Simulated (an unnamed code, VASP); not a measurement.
# CuOs (Cu-Os-Os-Cu stack, (111) layers) in two plane-wave programs, part 3 of 3

Wanted: the spread between two codes on one cell, functional and k mesh. The cell is taken from a series of runs on this material, whose earlier steps may have relaxed, scaled, displaced or heated it; both programs get it as it stands.

VASP 6.6.1 and the unnamed code.

So far: The structure; VASP: zone-centre phonons, PBE.

## 3. The unnamed code: zone-centre phonons, PBE

Level of this step: the unnamed code beside VASP: Kohn-Sham DFT, plane waves, PBE (unnamed code).

The unnamed code runs on its PAW soft_1 files.

The same cell, functional, mesh and smearing now go to the unnamed code, which takes its cutoff from its data sets.

Contents of input.yaml:

```yaml
crystal:
  lattice:
    - [2.6824061672, 0.0, 0.0]
    - [-1.3412030836, 2.323031884, 0.0]
    - [0.0, 0.0, 37.0736010072]
  atoms:
    - { symbol: Cu, position: [0.0, 0.0, 0.1498553997] }
    - { symbol: Os, position: [0.3333333333, 0.6666666667, 0.2092568465] }
    - { symbol: Os, position: [0.6666666667, 0.3333333333, 0.2664671059] }
    - { symbol: Cu, position: [0.0, 0.0, 0.3258685527] }
  periodic: [true, true, false]
kpoints:
  mp_grid: { grid: [8, 8, 1] }
hamiltonian:
  xc: pbe
  pseudopotentials: { kind: paw, paw: { folder: soft_1 } }
scf:
  occupations: { method: methfessel_paxton, width: 0.2 }
output:
  eigenvalues: true
phonons:
  method: dfpt
  qmesh: [2, 2, 1]
  temperatures: { t_max: 1000, t_step: 50 }
  qpath:
    path:
      - [0.0, 0.0, 0.0]
      - [0.5, 0.0, 0.0]
      - [0.33333333, 0.33333333, 0.0]
      - [0.0, 0.0, 0.0]
    npoints: 10
```

Run with:

```console
dft run input.yaml --threads 4 --pin off --max-ram 12288MiB --backend cpu --events-out ev --progress --plain --runs-dir out
```

Numbers of over 12 decimals in the logs are rounded to 6 here.

Log:

```text
Warning: crystal.symmetry: narrowed to the stabiliser of the run's FFT grids — unitary ops 12 → 6. A phonons.method: dfpt run fills in the rows of the dynamical matrix that it does not solve by its symmetry operations, which is exact only for operations that map its FFT grids onto themselves: filled in by any other, the frequencies could depend on the order in which like atoms are typed, or, by more than the grids' own error, on where the crystal sits among the grids' points. Excluded: 6 operations. The run can therefore solve more perturbations, solve them on more k-points, or both, and cost more. [rest of the remark cut]
Engine: dft, aarch64-unknown-linux-gnu
Pseudopotentials: kind: paw
Pseudopotential: Cu, paw, valence charge 19, recommended cutoff 420 eV (normal), soft_1/Cu.paw
Pseudopotential: Os, paw, valence charge 16, recommended cutoff 420 eV (normal), soft_1/Os.paw
Functional definition: PBE
  parameter kappa = 0.804
  parameter beta = 0.066725
  exchange = pbe_x(kappa = kappa, mu = beta*pi^2/3)
  correlation = pbe_c(beta = beta)
Crystal: 4 atoms, lattice volume = 231.017 Å³
Basis set: ecut = 420 eV, 4581 PW (Γ), exchange–correlation on 36×36×500 points (8 copies of the dense FFT grid, shifted against one another)
Bands: 42, of which v1, the nominal top of the filled ones, is band 35 counted from 1 (34 counted from 0)
Symmetry: 12 space group operations
k-points: 10 of 64 (irreducible under 6 space group operations, time reversal used)
Non-local potential: Cu, projectors of the file, l = 0: 3, l = 1: 2, l = 2: 3, l = 3: 1
Non-local potential: Os, projectors of the file, l = 0: 3, l = 1: 2, l = 2: 2, l = 3: 1
PAW form: soft (Blöchl's): semilocal exchange-correlation on the pseudo side does not see the compensation charge
PAW one-centre angular grid: Cu, 590 points (default); XC on 64 Gauss nodes
PAW one-centre angular grid: Os, 590 points (default); XC on 64 Gauss nodes
Initial density: superposition of atomic densities (neutral atoms: chi_scale 0, normalization atom)
Initial wavefunctions: pseudopotential atomic-orbital guess
Functional: x = pbe(κ = 0.804, μ = 0.219515), c = pbe(β = 0.066725)
SCF iter   1: F=—  HF=-36026.102177 eV  |F-HF|=—  |Δ(HF+E_count)|=         —  Δρ=2.16e-1  dr2=1.77e2  ethr=3.10e-3  ⟨swp⟩=16.5  Hψ=3175  notcnv=0
preconditioner: auto → LDOS  [metal: Δε(μ)=0.049 eV  Ē_g=6.003 eV  σ=0.200 eV  W_gap=0.21  n_scr=26 (ndim 8)  ℏωp=15.1 eV  f_vac=0.727  D(μ)=8.29/eV (n_scr^D=30)  β→1.0]
SCF iter   2: F=—  HF=-36023.637517 eV  |F-HF|=—  |Δ(HF+E_count)|=    2.46e0  S|Δr|=    0.00e0  Δρ=8.99e-2  dr2=2.00e1  ethr=3.10e-3  ⟨swp⟩=4.2  Hψ=1322  notcnv=0  defer=8
SCF iter   3: F=—  HF=-36021.336103 eV  |F-HF|=—  |Δ(HF+E_count)|=    2.30e0  S|Δr|=    0.00e0  Δρ=9.48e-2  dr2=2.22e1  ethr=3.10e-3  ⟨swp⟩=4.1  Hψ=1249  notcnv=0  defer=14
SCF iter   4: F=—  HF=-36020.222210 eV  |F-HF|=—  |Δ(HF+E_count)|=    1.11e0  S|Δr|=    0.00e0  Δρ=1.73e-2  dr2=4.33e0  ethr=3.10e-3  ⟨swp⟩=4.1  Hψ=1241  notcnv=0  defer=11
SCF iter   5: F=—  HF=-36020.161086 eV  |F-HF|=—  |Δ(HF+E_count)|=   6.11e-2  S|Δr|=    0.00e0  Δρ=8.43e-3  dr2=3.61e-1  ethr=3.10e-3  ⟨swp⟩=3.0  Hψ=532  notcnv=0  defer=12
SCF iter   6: F=—  HF=-36020.285893 eV  |F-HF|=—  |Δ(HF+E_count)|=   1.25e-1  S|Δr|=    0.00e0  Δρ=3.58e-3  dr2=3.29e-2  ethr=5.15e-4  ⟨swp⟩=3.2  Hψ=905  notcnv=0  defer=11
SCF iter   7: F=—  HF=-36020.287156 eV  |F-HF|=—  |Δ(HF+E_count)|=   1.26e-3  S|Δr|=    0.00e0  Δρ=1.09e-3  dr2=1.97e-3  ethr=4.70e-5  ⟨swp⟩=3.3  Hψ=890  notcnv=0  defer=11
SCF iter   8: F=—  HF=-36020.289024 eV  |F-HF|=—  |Δ(HF+E_count)|=   1.87e-3  S|Δr|=    0.00e0  Δρ=2.77e-4  dr2=1.01e-3  ethr=2.82e-6  ⟨swp⟩=3.8  Hψ=1013  notcnv=0  defer=11
SCF iter   9: F=—  HF=-36020.288974 eV  |F-HF|=—  |Δ(HF+E_count)|=   5.01e-5  S|Δr|=    0.00e0  Δρ=1.51e-4  dr2=1.59e-4  ethr=1.44e-6  ⟨swp⟩=3.2  Hψ=704  notcnv=0  defer=11
SCF iter  10: F=—  HF=-36020.288971 eV  |F-HF|=—  |Δ(HF+E_count)|=   3.16e-6  S|Δr|=    0.00e0  Δρ=6.76e-5  dr2=1.27e-5  ethr=2.27e-7  ⟨swp⟩=2.8  Hψ=688  notcnv=0  defer=11
SCF iter  11: F=—  HF=-36020.288978 eV  |F-HF|=—  |Δ(HF+E_count)|=   7.15e-6  S|Δr|=    0.00e0  Δρ=3.06e-5  dr2=1.50e-6  ethr=1.81e-8  ⟨swp⟩=3.1  Hψ=835  notcnv=0  defer=11
SCF iter  12: F=—  HF=-36020.288936 eV  |F-HF|=—  |Δ(HF+E_count)|=   4.20e-5  S|Δr|=    0.00e0  Δρ=3.27e-6  dr2=3.00e-8  ethr=2.14e-9  ⟨swp⟩=3.4  Hψ=904  notcnv=0  defer=11
SCF iter  13: F=—  HF=-36020.288936 eV  |F-HF|=—  |Δ(HF+E_count)|=   3.45e-9  S|Δr|=    0.00e0  Δρ=5.53e-7  dr2=4.94e-10  ethr=4.28e-11  ⟨swp⟩=3.9  Hψ=1068  notcnv=0  defer=11
SCF iter  14: F=—  HF=-36020.288936 eV  |F-HF|=—  |Δ(HF+E_count)|=   2.86e-8  S|Δr|=    0.00e0  Δρ=2.54e-7  dr2=2.96e-10  ethr=1.00e-12  ⟨swp⟩=4.2  Hψ=1013  notcnv=0  defer=11
SCF iter  15: F=—  HF=-36020.288936 eV  |F-HF|=—  |Δ(HF+E_count)|=   6.72e-9  S|Δr|=    0.00e0  Δρ=1.98e-7  dr2=6.54e-11  ethr=1.00e-12  ⟨swp⟩=2.7  Hψ=524  notcnv=0  defer=11
SCF iter  16: F=—  HF=-36020.288936 eV  |F-HF|=—  |Δ(HF+E_count)|=   1.08e-9  S|Δr|=    0.00e0  Δρ=7.46e-8  dr2=1.17e-11  ethr=1.00e-12  ⟨swp⟩=1.7  Hψ=496  notcnv=0  defer=11
SCF iter  17: F=-36020.288936 eV  HF=-36020.288936 eV  |F-HF|=1.46e-11  |Δ(HF+E_count)|=  5.09e-11  S|Δr|=    0.00e0  Δρ=5.26e-8  dr2=5.63e-12  ethr=1.00e-12  ⟨swp⟩=22.4  Hψ=3632  notcnv=0
SCF 1 converged in 17 iterations: F = -36020.288936 eV  dr2 = 5.63e-12
  greatest PAW one-centre occupation: 1.000 electrons in one spin orbital (limit 2), on the Os atom at site 2 (counted from 0), in its partial waves of l = 0
phonons: the bands overlap, so this run is a metal and interpolates without the dipole-dipole term. If the crystal is really an insulator or semiconductor, its LO-TO splitting is missing
NSCF: frozen V_eff on 10 k-points
NSCF: frozen V_eff on 21 k-points
DFPT response loops at q = (0, 0, 0) (fractional): preconditioner auto → none (partly filled bands, converged f_vac=0.728); β = 0.50; Broyden in place of MSR1
NSCF: frozen V_eff on 42 k-points
DFPT response loops at q = (0, -0.5, 0) (fractional): mixed as the last ones told, above
SCF converged after 17 iterations
Stability not checked: this state was not tested for a lower state beside it, because cold or Methfessel-Paxton smearing, or corrected tetrahedra, fill the levels in a way that the test cannot read (fill_not_monotonic; see scf.lower_state_search)
Free energy (F): -36020.288936 eV
Harris-Foulkes:  -36020.288936 eV  (|F-HF|=1.46e-11)
Internal energy: -36020.292829 eV  (E = F + TS)
E sigma→0 (E₀):  -36020.289909 eV
Entropy (-TS):   0.003893 eV (0.973 meV/atom)
Fermi energy:    -4.782312 eV
--- Per-component energies (eV) ---
  E_band       = -2638.914363
  E_kinetic    = 1504.624293
  E_local      = -463112.668520  (includes V_loc(G=0)·N_el)
  E_nonlocal   = 2179.711776
  E_hartree    = 229723.397025
  E_xc         = -602.434127
  E_vxc        = -666.128328  (∫ρ·V_xc dr)
  E_paw        = -21729.332682  (= ΣΔE_a)
  E_vpaw       = -1991.250971  (= ΣTr[D̂ρ^β])
  E_aug_tail   = 0.002914  (compensation charges beyond the density's cutoff)
  E_ewald      = 216016.406491
  E_smearing   = 0.003893  (= −TS)
  E_closure    = -0.000000  (closes the sum)
  Σ components = -36020.288936   (vs F -36020.288936, Δ=0.00e0)
--- Band table (eV; the first three rows and the last of 10) ---
  k-point 0: bands = [... 31 lower, -6.7407, -6.7407, -6.5955, -6.5955, -5.6133, -4.7844, -4.7844, -4.6722, ... 3 higher]
  k-point 1: bands = [... 31 lower, -6.9262, -6.8860, -6.7688, -6.4750, -5.6840, -5.0305, -4.9442, -4.2069, ... 3 higher]
  k-point 2: bands = [... 31 lower, -6.8797, -6.5296, -6.3287, -5.9846, -5.4669, -4.5483, -4.3045, -3.0956, ... 3 higher]
  k-point 9: bands = [... 31 lower, -6.2368, -6.1182, -4.9690, -4.0704, -3.8039, -1.0112, -0.8047, -0.1664, ... 3 higher]
--- Phonons (Γ-DFPT): 8 representative perturbations + reference (Σ response iterations 42) ---
  ASR residual: 8.840e-5 → 0.000e0 eV/Å²; symmetrization residual: 2.941e-5 eV/Å²
  The last average, over the group as it would stand without the narrowing to the FFT grids, took up to 1.284e-5 eV/Å² of the zone centre's force constants
  ASR residual per site (eV/Å²): 8.84e-5 5.36e-5 3.65e-5 8.37e-5
  Γ frequencies (cm⁻¹): 0.00 0.00 0.00 62.05 62.05 74.37 74.37 108.30 108.30 139.98 167.90 218.22
--- Phonons (arbitrary-q DFPT): 2 irreducible q on the 2×2×1 mesh ---
  q = [0.0000, 0.0000, 0.0000] (star 1, of the zone-centre solve; hermiticity 3.21e-6, symmetrization 2.56e-13, taken by the last average 7.01e-7): -0.00 -0.00 0.00 62.05 62.05 74.37 74.37 108.30 108.30 139.98 167.90 218.22
  q = [0.0000, -0.5000, 0.0000] (star 3, 12 solved perturbations on 21 of 64 k-point pairs; hermiticity 3.03e-6, symmetrization 7.88e-10, taken by the last average 7.03e-7): 99.14 99.74 102.30 125.42 130.31 138.90 140.70 149.88 164.18 166.70 170.83 181.02
  sum rule: each row above includes the acoustic sum rule's correction from the zone centre's row sums; it moved no ω² by more than (0.62 cm⁻¹)²
  mesh force constants: q→R imaginary residual 6.97e-18; ASR residual 8.840e-5 → 0.000e0 eV/Å²; symmetrization residual 1.421e-14 eV/Å²
  interpolated dispersion: 31 rows × 12 modes
  density of states and harmonic sums: on the 26×26×1 q-mesh, interpolated from the force constants of a 2×2×1 supercell (no non-analytic term)
  largest difference from the sums on the solved wave vectors: F 1.55e-1 eV, S 2.19e-4 and C_V 6.42e-5 eV/K
  zero-point energy: 0.096069 eV/cell   skipped modes (ω ≤ 0): 3   left out of the sums: 3.70e-4 of the cell's modes: C_V's classical limit lies that fraction below 3 k_B per atom; for a crystal, a wire or a layer, F and S can be off by more, and a phonons.interpolated_qmesh denser along its periods is the remedy for the sampling
```

Elapsed: 2.6 min, on 4 threads of Arm Neoverse V1, shared host; peak memory 1.2 GiB.

The column dr2 measures how far the density is from self-consistency, as an energy; F and HF (Harris–Foulkes) agree once it is small.

## 4. Comparison

Known differences besides the potentials themselves: the unnamed code cuts the interaction across the vacuum, VASP repeats the sheet with a dipole correction (LDIPOL); VASP's run holds the zone centre alone; the data sets hold 70 valence electrons in the unnamed code (on its PAW soft_1 files) and 38 in VASP; the cutoff is 420 eV in the unnamed code and 600 eV in VASP. Total energies have different zeros and are not compared.

The two programs side by side:

| quantity | unnamed code | VASP | difference |
| --- | --- | --- | --- |
| frequency 1 of the sorted lists (cm⁻¹) | 0.0 | -312.7 | +312.7 |

That frequency is where the two lists differ most. Here are all the zone-centre modes by rising frequency (cm⁻¹; imaginary ones negative). Three are rigid translations and should lie at zero:

| program | modes |
| --- | --- |
| unnamed code | 0.0, 0.0, 0.0, 62.0, 62.0, 74.4, 74.4, 108.3, 108.3, 140.0, 167.9, 218.2 |
| VASP | -312.7, -0.8, -0.8, 60.0, 60.0, 73.7, 73.7, 108.5, 108.5, 142.4, 190.1, 219.3 |

Not compared: the zone-centre modes one by one (VASP has an acoustic mode far from zero). Where the cell holds vacuum, a pressure given here is an average over it and none of the material.

## 5. What the set-up changes

Further runs change the set-up of one program: the unnamed code's method, potentials or start, or VASP's data sets, cutoff or form of LDA. The table gives that difference for each run.

| run | frequency 1 of the sorted lists (cm⁻¹) |
| --- | --- |
| as above | 313 |
| VASP with the data sets Cu_sv_GW and Os_sv_GW and a cutoff of 700 eV | 423 |

## 6. Outcome

| Item | Value |
| --- | --- |
| difference in frequency 1 of the sorted lists (zone-centre phonons, PBE) | 313 cm⁻¹ |

In words: The difference in frequency 1 of the sorted lists is 313 cm⁻¹ (zone-centre phonons, PBE). The data sets hold unlike numbers of valence electrons (70 in the unnamed code and 38 in VASP), so part of the differences may come from the potentials. Zone-centre phonons, PBE, VASP with the data sets Cu_sv_GW and Os_sv_GW and a cutoff of 700 eV: the difference in frequency 1 of the sorted lists goes from 313 to 423 cm⁻¹. Such differences can come from data sets, numerical settings and the points named under the comparisons, not from the functional's error against experiment.

## Rerun: the dipole correction in a response run

The run discussed here is from an earlier part, so its input isn't shown above.

The input of VASP's phonon run of CuOs at PBE with ENCUT = 600 combines linear response (IBRION = 8) with the dipole correction (LDIPOL). VASP doesn't warn of that, but in this version the combination can spoil the modes that move atoms along the normal. The modes show it: a free slab can be moved in any direction at no cost, so three of them must be zero, yet only two lie within 10 cm⁻¹ of zero.

The rerun leaves the dipole correction out. Changes to INCAR:

```diff
-LDIPOL = .TRUE.
-IDIPOL = 3
-DIPOL = 0.5 0.5 0.238
-LVHAR = .TRUE.
-KPAR = 2
+KPAR = 4
```

KPAR shares the k points among the ranks. The runs side by side:

| run | LDIPOL |
| --- | --- |
| first run | on |
| rerun | off |
| finite displacements | on |

The modes in cm⁻¹, with imaginary ones negative and each column sorted, so that a row need not be the same vibration throughout:

| no. | first run | rerun | finite displacements | unnamed code, unchanged |
| --- | --- | --- | --- | --- |
| 1 | -312.7 | -0.8 | -0.2 | 0.0 |
| 2 | -0.8 | -0.8 | -0.1 | 0.0 |
| 3 | -0.8 | -0.7 | -0.1 | 0.0 |
| 4 | 60.0 | 60.0 | 61.6 | 62.0 |
| 5 | 60.0 | 60.0 | 61.6 | 62.0 |
| 6 | 73.7 | 73.7 | 73.9 | 74.4 |
| 7 | 73.7 | 73.7 | 73.9 | 74.4 |
| 8 | 108.5 | 108.5 | 108.8 | 108.3 |
| 9 | 108.5 | 108.5 | 108.8 | 108.3 |
| 10 | 142.4 | 142.1 | 141.2 | 140.0 |
| 11 | 190.1 | 169.3 | 168.6 | 167.9 |
| 12 | 219.3 | 219.3 | 219.2 | 218.2 |

Finite displacements (IBRION = 6) are an independent check, and do work with the dipole correction. Row by row, the rerun and that check differ by at most 1.7 cm⁻¹. Differences are taken before rounding. The first run was on 2 MPI ranks of Intel Xeon Platinum 8488C (Sapphire Rapids), shared host. The new runs used another build of VASP 6.6.1, on 4 MPI ranks of AMD EPYC (Zen 3) in a virtual machine, shared host.

Row by row, the first run and the rerun differ most at no. 1 (-312.7 against -0.8 cm⁻¹) and no. 11 (190.1 against 169.3 cm⁻¹). Row by row, the rerun and the unnamed code differ by at most 2.1 cm⁻¹. The new values replace the first ones. The other numbers above are still those of the first settings.

[Lines on the potential files, build, host, timing and source positions are cut from VASP's logs without a mark.]

[Logs are printed without paths, hosts, clocks, repeated set-up lines and the standing remarks that a program may print on its own settings, such as how far it seeks lower states.]

[Hosts, paths, dates, database ids (printed as entryN), source tags and the programs' standing remarks are cut or masked in the printed files.]

[VASP runs that did not converge can be left out without a line of their own.]
